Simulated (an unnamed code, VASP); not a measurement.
# Cross-check of SiC (Moissanite 3C) between VASP and the unnamed code, part 2 of 2

Wanted: the spread between two codes on one cell, functional and k mesh.

VASP 6.6.1 and the unnamed code.

So far: Set-up; VASP: G0W0 gap, PBE.

**3. The unnamed code: G0W0 gap, PBE**

Level of this step: the unnamed code beside VASP: G0W0 on Kohn-Sham DFT, plane waves, PBE, G0W0 (unnamed code).

The unnamed code runs on its default PAW (the set named soft_2) files.

The same cell, functional and mesh now go to the unnamed code, which takes its cutoff from its data sets.

Contents of input.yaml:

```yaml
crystal:
  lattice:
    - [0.0, 2.179, 2.179]
    - [2.179, 0.0, 2.179]
    - [2.179, 2.179, 0.0]
  atoms:
    - { symbol: Si, position: [0.0, 0.0, 0.0] }
    - { symbol: C, position: [0.75, 0.75, 0.75] }
hamiltonian:
  xc: pbe
  pseudopotentials: { kind: paw }
kpoints:
  mp_grid: { grid: [4, 4, 4] }
scf:
  occupations: { method: fixed }
gw:
  n_empty_bands: 60
  ecut_chi: 120.0
  qp_bands: [v2, c2]
  qp_kpoints: band_edges
  screening: { model: contour_deformation }
```

Launch:

```bash
> dft run input.yaml --threads 4 --pin off --max-ram 9216MiB --backend cpu --events-out ev --progress --plain --runs-dir out
```

Numbers of over 12 decimals in the logs are rounded to 6 here.

Output:

```text
Engine: dft, aarch64-unknown-linux-gnu
Pseudopotentials: kind: paw
Pseudopotential: Si, paw, valence charge 4, recommended cutoff 420 eV (normal), Si.paw
Pseudopotential: C, paw, valence charge 4, recommended cutoff 420 eV (normal), C.paw
Functional definition: PBE
  parameter kappa = 0.804
  parameter beta = 0.066725
  exchange = pbe_x(kappa = kappa, mu = beta*pi^2/3)
  correlation = pbe_c(beta = beta)
Crystal: 2 atoms, lattice volume = 20.692 Å³
Basis set: ecut = 420 eV, 411 PW (Γ)
Bands: 8, of which v1, the nominal top of the filled ones, is band 4 counted from 1 (3 counted from 0)
Symmetry: 24 space group operations
Space group: F-43m (ITA 216), of the structure as read, at distance tolerance 2.7e-5 Å
k-points: 8 of 64 (time reversal used)
Non-local potential: Si, projectors of the file, l = 0: 2, l = 1: 2, l = 2: 2
Non-local potential: C, projectors of the file, l = 0: 2, l = 1: 2, l = 2: 1
PAW form: soft (Blöchl's): semilocal exchange-correlation on the pseudo side does not see the compensation charge
PAW one-centre angular grid: Si, 110 points (default); XC on 64 Gauss nodes
PAW one-centre angular grid: C, 110 points (default); XC on 64 Gauss nodes
Initial density: superposition of atomic densities (neutral atoms: chi_scale 0, normalization atom), corrected by the library's trained network
Initial wavefunctions: pseudopotential atomic-orbital guess
Functional: x = pbe(κ = 0.804, μ = 0.219515), c = pbe(β = 0.066725)
SCF iter   1: F=—  HF=-887.031302 eV  |F-HF|=—  |Δ(HF+E_count)|=         —  Δρ=2.20e-3  dr2=1.06e-3  ethr=1.77e-3  ⟨swp⟩=4.6  Hψ=450  notcnv=0  defer=11
preconditioner: auto → none  [insulator: Δε(μ)=1.336 eV  Ē_g=13.968 eV  n_scr=0 (ndim 8)  ℏωp=23.1 eV  f_vac=0.000  ε∞_Penn≈3.7]
SCF iter   2: F=—  HF=-887.031218 eV  |F-HF|=—  |Δ(HF+E_count)|=   8.45e-5  Δρ=7.71e-4  dr2=6.56e-5  ethr=1.33e-5  ⟨swp⟩=2.6  Hψ=174  notcnv=0  defer=12
SCF iter   3: F=—  HF=-887.031253 eV  |F-HF|=—  |Δ(HF+E_count)|=   3.52e-5  Δρ=3.33e-4  dr2=1.17e-5  ethr=8.20e-7  ⟨swp⟩=2.0  Hψ=89  notcnv=0  defer=8
SCF iter   4: F=—  HF=-887.031267 eV  |F-HF|=—  |Δ(HF+E_count)|=   1.46e-5  Δρ=3.80e-5  dr2=1.32e-7  ethr=1.47e-7  ⟨swp⟩=2.5  Hψ=98  notcnv=0  defer=12
iter 5 did not close the SCF: its close was put off for the readings that it lacked (scf_convergence_deferred on its scf_iter line)
SCF iter   5: F=-887.031268 eV  HF=-887.031268 eV  |F-HF|=3.25e-9  |Δ(HF+E_count)|=   1.89e-7  Δρ=5.44e-6  dr2=6.09e-9  ethr=1.65e-9  ⟨swp⟩=2.0  Hψ=93  notcnv=0  defer=13
SCF iter   6: F=-887.031268 eV  HF=-887.031268 eV  |F-HF|=1.40e-11  |Δ(HF+E_count)|=  6.27e-10  Δρ=3.47e-7  dr2=9.90e-12  ethr=7.61e-11  ⟨swp⟩=3.1  Hψ=315  notcnv=0
SCF 1 converged in 6 iterations: F = -887.031268 eV  dr2 = 9.90e-12
  greatest PAW one-centre occupation: 0.640 electrons in one spin orbital (limit 2), on the C atom at site 1 (counted from 0), in its partial waves of l = 0
NSCF: frozen V_eff on 8 k-points
G₀W₀ screening: q 1/8
G₀W₀ screening: q 2/8 (q-point 5)
G₀W₀ screening: q 3/8 (q-point 6)
G₀W₀ screening: q 4/8 (q-point 2)
G₀W₀ screening: q 5/8 (q-point 4)
G₀W₀ screening: q 6/8 (q-point 8)
G₀W₀ screening: q 7/8 (q-point 3)
G₀W₀ screening: q 8/8 (q-point 7)
G₀W₀ self-energy: k 1/6
G₀W₀ self-energy: k 2/6
G₀W₀ self-energy: k 3/6
G₀W₀ self-energy: k 4/6
G₀W₀ self-energy: k 5/6
G₀W₀ self-energy: k 6/6
NSCF: frozen V_eff on 1 k-points
SCF converged after 6 iterations
Free energy (F): -887.031268 eV
Harris-Foulkes:  -887.031268 eV  (|F-HF|=1.40e-11)
Internal energy: -887.031268 eV  (E = F + TS)
E sigma→0 (E₀):  -887.031268 eV
Fermi energy:    9.537810 eV
--- Per-component energies (eV) ---
  E_band       = 29.141544
  E_kinetic    = 136.315005
  E_local      = -104.984270  (includes V_loc(G=0)·N_el)
  E_nonlocal   = 51.702193
  E_hartree    = 32.406278
  E_xc         = -105.516794
  E_vxc        = -109.393517  (∫ρ·V_xc dr)
  E_paw        = -612.169911  (= ΣΔE_a)
  E_vpaw       = -9.310426  (= ΣTr[D̂ρ^β])
  E_aug_tail   = 0.000011  (compensation charges beyond the density's cutoff)
  E_ewald      = -284.783780
  E_smearing   = -0.000000  (= −TS)
  E_closure    = 0.000000  (closes the sum)
  Σ components = -887.031268   (vs F -887.031268, Δ=0.00e0)
--- Band table (eV; the first three rows and the last of 8) ---
  k-point 0: bands = ["-5.8924", "9.5378", "9.5378", "9.5378", "15.7416", "16.7971", "16.7971", "16.7971"]
  k-point 1: bands = ["-4.6946", "5.2274", "8.9277", "8.9277", "15.4893", "17.3990", "17.3990", "18.8684"]
  k-point 2: bands = ["-2.3139", "0.9688", "8.4787", "8.4787", "14.9360", "16.7158", "16.7158", "19.5600"]
  k-point 7: bands = ["-0.6209", "2.4833", "4.5270", "4.8219", "14.7210", "18.9315", "18.9747", "19.2724"]
--- G₀W₀: contour deformation, 7 samples at zero and on the imaginary axis and 2 off it, 64 q-points, 60 empty bands' worth ---
  eigenvalues of the whole cell's RPA ε∞ on this k-mesh (on a slab, of 1 + 4πα/V) = 8.8991, 8.8991, 8.8991; static W/v taken at q = 0 is 0.112371
  bands read: the sum over 64 bands ends inside a degenerate multiplet in 1 slot, whose members it reads at an even weight; the widest, k=1: bands 64 to 65 (counted from 1) at 1/2 each
  gw.qp_kpoints: band_edges: 6 of 8 stored k-points solved, in 1 pass; an edge of the gap read off the rows below is read off those points alone
    valence top: of the k-points left out ik 5 came nearest to being solved in a further pass, in band 4 (counted from 1, as in the quasiparticle table): it holds the edge there only if its correction is more favourable than any solved in that band by at least 1.190 eV; those differ by 0.256 eV
    conduction bottom: of the k-points left out ik 7 came nearest to being solved in a further pass, in band 5 (counted from 1, as in the quasiparticle table): it holds the edge there only if its correction is more favourable than any solved in that band by at least 3.871 eV; those differ by 0.351 eV
    ik  band        ε_KS         Σx   Σc(E_QP)       V_xc       Z   E_QP_lin       E_QP  E_QP is
     0     3      9.5378   -18.5505     2.3556   -15.7282  0.7903     9.0696     9.0711  root
     0     4      9.5378   -18.5505     2.3556   -15.7282  0.7903     9.0696     9.0711  root
     0     5     15.7416    -9.4479    -5.3677   -15.4053  0.7814    16.3353    16.3314  root
     0     6     16.7971    -7.9663    -5.2488   -13.8470  0.7973    17.4330    17.4290  root
     1     3      8.9277   -18.6211     2.4879   -15.6151  0.7882     8.4077     8.4096  root
     1     4      8.9277   -18.6211     2.4879   -15.6151  0.7882     8.4077     8.4096  root
     1     5     15.4893    -8.7076    -5.1033   -14.3815  0.7971    16.0626    16.0599  root
     1     6     17.3990    -7.3770    -5.4361   -13.4445  0.7915    18.0344    18.0305  root
     2     3      8.4787   -18.8069     2.6439   -15.6050  0.7858     7.9182     7.9207  root
     2     4      8.4787   -18.8069     2.6439   -15.6050  0.7858     7.9182     7.9207  root
     2     5     14.9360    -8.9775    -4.9673   -14.5134  0.8007    15.5072    15.5046  root
     2     6     16.7158    -6.6900    -5.2371   -12.4855  0.7995    17.2772    17.2741  root
     3     3      7.5922   -18.4974     2.8179   -15.0449  0.7818     6.9541     6.9576  root
     3     4      7.5922   -18.4974     2.8179   -15.0449  0.7818     6.9541     6.9576  root
     3     5     13.5448    -7.2798    -4.7017   -12.3734  0.8095    13.9377    13.9365  root
     3     6     15.8404    -7.0237    -5.0252   -12.5804  0.8052    16.3743    16.3719  root
     4     3      5.5619   -18.4053     3.2739   -14.4078  0.7654     4.8320     4.8383  root
     4     4      7.2162   -18.6412     2.9454   -15.0347  0.7793     6.5509     6.5551  root
     4     5     13.2224    -6.9547    -4.5954   -11.9235  0.8113    13.5968    13.5958  root
     4     6     17.4806    -7.6426    -5.3225   -13.6141  0.7905    18.1336    18.1297  root
     6     3      6.3336   -18.7484     3.2345   -14.7911  0.7716     5.6047     5.6107  root
     6     4      6.3336   -18.7484     3.2345   -14.7911  0.7716     5.6047     5.6107  root
     6     5     10.8502    -6.9306    -4.1553   -11.3253  0.8162    11.0899    11.0895  root
     6     6     13.8192    -7.2836    -4.5883   -12.2968  0.8188    14.2452    14.2440  root
```

It took 1.3 s on 4 threads of Arm Neoverse V1, shared host; peak memory 0.28 GiB; 3.7 s of CPU time.

In the SCF lines HF is the Harris–Foulkes energy and dr2 the Hartree energy of the density residual, in eV; the loop may stop once dr2 is under the threshold and the program's other checks hold. Hψ counts applications of the Hamiltonian.

**4. Comparison**

Known differences besides the potentials themselves: the two programs' PAW sets differ in cores and partial waves; the cutoff is 420 eV in the unnamed code and 440 eV in VASP; VASP leaves aspherical gradient terms in its spheres out (LASPH is not set), the unnamed code keeps them; the unnamed code integrates over frequency by contour deformation, VASP on a grid of NOMEGA points. Total energies have different zeros and are not compared.

The two programs side by side:

```
                 quantity  unnamed  VASP  difference
G0W0 gap on the mesh (eV)    2.02  2.00       +0.02
    PBE gap under it (eV)    1.31  1.30       +0.01
```

**5. Results**

- difference in G0W0 gap on the mesh (G0W0 gap, PBE): 0.023 eV

The difference in G0W0 gap on the mesh is 0.023 eV (G0W0 gap, PBE), within the 0.15 eV picked in this series as the mark of a large difference. How closely two codes agree says nothing of how well the functional describes the real material.

[Lines on the potential files, build, host, timing and source positions are cut from VASP's logs without a mark.]

[Logs are printed without paths, hosts, clocks, repeated set-up lines and the standing remarks that a program may print on its own settings, such as how far it seeks lower states.]

[Hosts, paths, dates, database ids (printed as entryN), source tags and the programs' standing remarks are cut or masked in the printed files.]
